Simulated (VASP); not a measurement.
# ZrC (Fm-3m) in VASP: notebook

One crystal, ZrC, is run at these levels: PBE; tasks: single point.

Everything below comes from runs of VASP 6.6.1. Logs are shortened: lines on timing, memory, paths and dates and some standing lists are left out, and cuts for length are marked.

## Step 1: The crystal as given

The structure is cubic, space group Fm-3m (No. 225). The conventional cell has a = 4.730 Å, b = 4.730 Å, c = 4.730 Å, α = 90.00°, β = 90.00°, γ = 90.00°. Zr (site symmetry m-3m) is surrounded by 6 C at 2.37 Å. C (site symmetry m-3m) has 6 Zr at 2.37 Å as nearest neighbours.

## Step 2: Single point, PBE

Input file INCAR:

```
SYSTEM = ZrC
  PREC = Accurate
  ENCUT = 520
  EDIFF = 1E-7
  ISMEAR = 0
  SIGMA = 0.1
  LREAL = .False.
  LASPH = .True.
  NELM = 60
  ALGO = Normal
  ISIF = 2
  LWAVE = .False.
  LCHARG = .False.
  GGA = PE
  NBANDS = 15
```

Input file KPOINTS:

```
regular mesh
0
Gamma
  16 16 16
  0 0 0
```

Input file POSCAR:

```
ZrC
1.0
    0.0000000000      2.3650000000      2.3650000000
    2.3650000000      0.0000000000      2.3650000000
    2.3650000000      2.3650000000      0.0000000000
Zr C
1 1
Direct
    0.5000000000      0.5000000000      0.5000000000
    0.0000000000      0.0000000000      0.0000000000
```

Potentials or basis: VASP PAW PBE potentials, release 64 (Zr_sv, C).

Started as:

```bash
$ cat potpaw_PBE.64/Zr_sv/POTCAR potpaw_PBE.64/C/POTCAR > POTCAR
$ mpirun -np 1 vasp_std > vasp.out
```

OUTCAR:

```text
SYSTEM = ZrC
   PREC = Accurate
   ENCUT = 520
   EDIFF = 1E-7
   ISMEAR = 0
   LREAL = .False.
   LASPH = .True.
   NELM = 60
   ISIF = 2
   GGA = PE

 ion  position               nearest neighbor table
   1  0.500  0.500  0.500-   2 2.37   2 2.37   2 2.37   2 2.37   2 2.37   2 2.37
   2  0.000  0.000  0.000-   1 2.37   1 2.37   1 2.37   1 2.37   1 2.37   1 2.37

  LATTYP: Found a face centered cubic cell.
 ALAT       =     4.7300000000

  Lattice vectors:

 A1 = (   0.0000000000,   2.3650000000,   2.3650000000)
 A2 = (   2.3650000000,   0.0000000000,   2.3650000000)
 A3 = (   2.3650000000,   2.3650000000,   0.0000000000)

Analysis of symmetry for initial positions (statically):
=====================================================================
 Subroutine PRICEL returns:
 Original cell was already a primitive cell.

 Routine SETGRP: Setting up the symmetry group for a
 face centered cubic supercell.

 Subroutine GETGRP returns: Found 48 space group operations
 (whereof 48 operations were pure point group operations)
 out of a pool of 48 trial point group operations.

The static configuration has the point symmetry O_h .

Analysis of symmetry for dynamics (positions and initial velocities):
=====================================================================
 Subroutine PRICEL returns:
 Original cell was already a primitive cell.

 Routine SETGRP: Setting up the symmetry group for a
 face centered cubic supercell.

 Subroutine GETGRP returns: Found 48 space group operations
 (whereof 48 operations were pure point group operations)
 out of a pool of 48 trial point group operations.

The dynamic configuration has the point symmetry O_h .

 Subroutine INISYM returns: Found 48 space group operations
 (whereof 48 operations are pure point group operations),
 and found     1 'primitive' translations

----------------------------------------------------------------------------------------

                                     Primitive cell

  volume of cell :      26.4560

  direct lattice vectors                    reciprocal lattice vectors
     0.000000000  2.365000000  2.365000000    -0.211416490  0.211416490  0.211416490
     2.365000000  0.000000000  2.365000000     0.211416490 -0.211416490  0.211416490
     2.365000000  2.365000000  0.000000000     0.211416490  0.211416490 -0.211416490

  length of vectors
     3.344615075  3.344615075  3.344615075     0.366184103  0.366184103  0.366184103

  position of ions in fractional coordinates (direct lattice)
     0.500000000  0.500000000  0.500000000
     0.000000000  0.000000000  0.000000000

  ion indices of the primitive-cell ions
   primitive index   ion index
                 1           1
                 2           2

----------------------------------------------------------------------------------------

 KPOINTS: regular mesh

Automatic generation of k-mesh.
 Grid dimensions read from file:
 generate k-points for:   16   16   16

 Generating k-lattice:

  Cartesian coordinates                     Fractional coordinates (reciprocal lattice)
    -0.013213531  0.013213531  0.013213531     0.062500000  0.000000000  0.000000000
     0.013213531 -0.013213531  0.013213531     0.000000000  0.062500000  0.000000000
     0.013213531  0.013213531 -0.013213531     0.000000000  0.000000000  0.062500000

  Length of vectors
     0.022886506  0.022886506  0.022886506

  Shift w.r.t. Gamma in fractional coordinates (k-lattice)
     0.000000000  0.000000000  0.000000000

 Subroutine IBZKPT returns following result:
 ===========================================

 Found    145 irreducible k-points:

 Following reciprocal coordinates:
            Coordinates               Weight
  0.000000  0.000000  0.000000      1.000000
  0.062500  0.000000  0.000000      8.000000
  0.125000  0.000000  0.000000      8.000000
  0.187500  0.000000  0.000000      8.000000
  0.250000  0.000000  0.000000      8.000000
  0.312500  0.000000  0.000000      8.000000
[... 16 lines left out ...]
 -0.125000  0.062500  0.000000     24.000000
 -0.062500  0.062500  0.000000     12.000000
 [... further k-points ...]
   k-points           NKPTS =    145   k-points in BZ     NKDIM =    145   number of bands    NBANDS=     15
   number of dos      NEDOS =    301   number of ions     NIONS =      2
   total plane-waves  NPLWV =  21952
   dimension x,y,z NGX =    28 NGY =   28 NGZ =   28
   dimension x,y,z NGXF=    56 NGYF=   56 NGZF=   56
   ions per type =               1   1
   NGX,Y,Z   is equivalent  to a cutoff of  13.92, 13.92, 13.92 a.u.
   NGXF,Y,Z  is equivalent  to a cutoff of  27.84, 27.84, 27.84 a.u.
 SYSTEM =  ZrC
   PREC   = accura    normal or accurate (medium, high low for compatibility)
   ISTART =      0    job   : 0-new  1-cont  2-samecut
   ICHARG =      2    charge: 1-file 2-atom 10-const
   ISPIN  =      1    spin polarized calculation?
   LNONCOLLINEAR =      F non collinear calculations
   LSORBIT =      F    spin-orbit coupling
   LASPH  =      T    aspherical Exc in radial PAW
   ENCUT  =  520.0 eV  38.22 Ry    6.18 a.u.   6.22  6.22  6.22*2*pi/ulx,y,z
   NELM   =     60;   NELMIN=  2; NELMDL= -5     # of ELM steps
   EDIFF  = 0.1E-06   stopping-criterion for ELM
   LREAL  =      F    real-space projection
   EDIFFG = 0.1E-05   stopping-criterion for IOM
   NSW    =      0    number of steps for IOM
   IBRION =     -1    ionic relax: 0-MD 1-quasi-New 2-CG
   NFREE  =      0    steps in history (QN), initial steepest desc. (CG)
   ISIF   =      2    stress and relaxation
   ISYM   =      2    0-nonsym 1-usesym 2-fastsym
   POTIM  = 0.5000    time-step for ionic-motion
   TEBEG  =    0.0;   TEEND  =   0.0 temperature during run
   PSTRESS=    0.0 pullay stress
   NELECT =      16.0000    total number of electrons
   NUPDOWN=      -1.0000    fix difference up-down
   EMIN   =  10.00;   EMAX   =-10.00  energy-range for DOS
   EFERMI =   0.00;   METHOD = LEGACY
   ISMEAR =     0;   SIGMA  =   0.10  broadening in eV -4-tet -1-fermi 0-gaus
   EFERMI_NEDOS =   21; number of points for ismear=-14 and -15
   IALGO  =     38    algorithm
   IMIX   =      4    mixing-type and parameters
     AMIX     =   0.40;   BMIX     =  1.00
     AMIX_MAG =   1.60;   BMIX_MAG =  1.00
  volume/ion in A,a.u.               =      13.23        89.27
  Fermi-wavevector in a.u.,A,eV,Ry     =   1.384439  2.616209 26.077880  1.916670
  Thomas-Fermi vector in A             =   2.508943
   LORBIT       =      0    0 simple, 1 ext, 2 COOP (PROOUT), +10 PAW based schemes
   GGA     = PE    functional components
   LHFCALC =     F    Hartree Fock is set to
   AEXX    =    0.0000 exact exchange contribution
   IVDW    =     0    specifies the selected vdW correction
   LEPSILON=     F    determine dielectric tensor
   LRPA    =     F    only Hartree local field effects (RPA)
 non-spin polarized calculation
 Gauss-broadening in eV      SIGMA  =   0.10
  energy-cutoff  :      520.00
  volume of cell :       26.46
 maximum number of plane-waves:       728
 NGX is ok and might be reduce to    28
   NGX = 13   NGY = 13   NGZ = 13

 number of electron      16.0000000 magnetization

 Free energy of the ion-electron system (eV)
  ---------------------------------------------------
  ext. energy  EPLUGINS =         0.00000000
  ---------------------------------------------------
  free energy    TOTEN  =       -19.45963230 eV

  energy without entropy =      -19.45762937  energy(sigma->0) =      -19.45863084

 E-fermi :   9.3877     XC(G=0): -12.0405

 val. band max:        9.3838855632   @ k =   0.3125   0.2500   0.0000
 cond. band min:       9.4369749251   @ k =   0.4375   0.3750   0.0000
 fundamental gap:      0.0530893619
 Fermi energy:         9.3876735665

 k-point     1 :       0.0000    0.0000    0.0000
  band No.  band energies     occupation
      1     -38.7810      2.00000
      2     -16.5031      2.00000
      3     -16.5031      2.00000
      4     -16.5031      2.00000
      5      -1.8419      2.00000
      6      10.3278      0.00000
      7      10.3278      0.00000
      8      10.3278      0.00000
      9      10.4844      0.00000
     10      10.4844      0.00000
     11      10.4844      0.00000
     12      12.1552      0.00000
     13      12.1552      0.00000
     14      16.4926      0.00000
     15      19.8262      0.00000

 k-point     2 :       0.0625    0.0000    0.0000
  band No.  band energies     occupation
      1     -38.7775      2.00000
      2     -16.5357      2.00000
      3     -16.5060      2.00000
      4     -16.5060      2.00000
      5      -1.7556      2.00000
      6       9.5956      0.00328
      7       9.7931      0.00000
      8       9.7931      0.00000
      9      10.6938      0.00000
     10      10.6938      0.00000
     11      11.0118      0.00000
     12      12.6604      0.00000
     13      12.6604      0.00000
     14      16.6887      0.00000
     15      20.0648      0.00000

 k-point     3 :       0.1250    0.0000    0.0000
  band No.  band energies     occupation
      1     -38.7675      2.00000
      2     -16.6274      2.00000
      3     -16.5142      2.00000
      4     -16.5142      2.00000
      5      -1.5050      2.00000
      6       8.6546      2.00000
      7       9.0268      2.00000
      8       9.0268      2.00000
      9      10.9750      0.00000
     10      10.9750      0.00000
     11      11.4272      0.00000
     12      13.6757      0.00000
     13      13.6757      0.00000
     14      17.1970      0.00000
     15      20.7195      0.00000
[... 343 lines left out ...]
 k-point    23 :      -0.1250    0.0625    0.0000
  band No.  band energies     occupation
      1     -38.7601      2.00000
      2     -16.6805      2.00000
      3     -16.5436      2.00000
      4     -16.5098      2.00000
      5      -1.3234      2.00000
      6       8.1361      2.00000
      7       8.5164      2.00000
      8       8.8107      2.00000
      9      10.8720      0.00000
     10      11.5112      0.00000
     11      11.7769      0.00000
     12      13.4985      0.00000
     13      14.7308      0.00000
     14      17.5773      0.00000
     15      21.1742      0.00000

 k-point    24 :      -0.0625    0.0625    0.0000
  band No.  band energies     occupation
      1     -38.7718      2.00000
      2     -16.5806      2.00000
      3     -16.5238      2.00000
      4     -16.5048      2.00000
      5      -1.6160      2.00000
      6       9.0168      2.00000
      7       9.2312      1.97307
      8       9.3740      1.15301
      9      10.6243      0.00000
     10      11.2317      0.00000
     11      11.3187      0.00000
     12      12.7652      0.00000
     13      13.6081      0.00000
     14      17.0040      0.00000
     15      20.4419      0.00000

 [... further k-points ...]

------------------------ aborting loop because EDIFF is reached ----------------------------------------

  FORCE on cell =-STRESS in cart. coord.  units (eV):
  Direction    XX          YY          ZZ          XY          YZ          ZX
  --------------------------------------------------------------------------------------
  -------------------------------------------------------------------------------------
  Total       -0.4457564     -0.4457564     -0.4457564      0.0000000      0.0000000     -0.0000000
  in kB      -26.9950872    -26.9950872    -26.9950872      0.0000000      0.0000000     -0.0000000
  external PRESSURE =     -26.9950872 kB  Pullay stress =       0.0000000 kB

 VOLUME and BASIS-vectors are now :
 -----------------------------------------------------------------------------
  energy-cutoff  :      520.00
  volume of cell :       26.46
      direct lattice vectors                 reciprocal lattice vectors
     0.000000000  2.365000000  2.365000000    -0.211416490  0.211416490  0.211416490
     2.365000000  0.000000000  2.365000000     0.211416490 -0.211416490  0.211416490
     2.365000000  2.365000000  0.000000000     0.211416490  0.211416490 -0.211416490

 POSITION                                       TOTAL-FORCE (eV/Angst)
 -----------------------------------------------------------------------------------
      2.36500      2.36500      2.36500         0.000000      0.000000      0.000000
      0.00000      0.00000      0.00000        -0.000000     -0.000000     -0.000000
 -----------------------------------------------------------------------------------
    total drift:                                0.000000      0.000000      0.000000

  FREE ENERGIE OF THE ION-ELECTRON SYSTEM (eV)
  ---------------------------------------------------
  free  energy   TOTEN  =       -19.4596323011 eV

  energy  without entropy=      -19.4576293695  energy(sigma->0) =      -19.45863084
```

Run time: 83 s. Hardware: 1 thread of AMD EPYC 7R13 (Zen 3), shared host; peak memory 0.17 GiB.

What came out:

* Free energy: -19.4596 eV
* Pressure: -2.7 GPa
* Band gap on the k mesh: none (metal or under the smearing width)

## Step 3: Single point, PBE

INCAR is that of step 2.

Input file KPOINTS:

```
regular mesh
0
Gamma
  20 20 20
  0 0 0
```

POSCAR is that of step 2.

Potentials or basis: VASP PAW PBE potentials, release 64 (Zr_sv, C).

Started as:

```bash
$ cat potpaw_PBE.64/Zr_sv/POTCAR potpaw_PBE.64/C/POTCAR > POTCAR
$ mpirun -np 1 vasp_std > vasp.out
```

Run time: 2 min. Hardware: 1 thread of AMD EPYC 7R13 (Zen 3), shared host; peak memory 0.2 GiB.

The run converged. Its results:

```
Free energy            : -19.4602 eV
Pressure               : -2.7 GPa
Band gap on the k mesh : none (metal or under the smearing width)
```

Levels at points of the mesh, in eV from the Fermi level:
```tsv
k point	band 5	band 6	band 7	band 8	band 9	band 10	band 11	band 12
(0.00, 0.00, 0.00)	-11.26	0.91	0.91	0.91	1.07	1.07	1.07	2.74
(0.50, 0.00, 0.00)	-8.28	-5.24	-2.89	-2.89	4.38	4.38	5.20	6.43
(0.50, 0.50, 0.00)	-10.08	-2.11	-1.72	0.02	0.02	4.33	5.51	5.51
```

(Part 1 of 2 ends here.)

The «fundamental gap» in VASP's log is the distance between the sampled levels on either side of the Fermi energy, which even a metal has on a finite mesh.
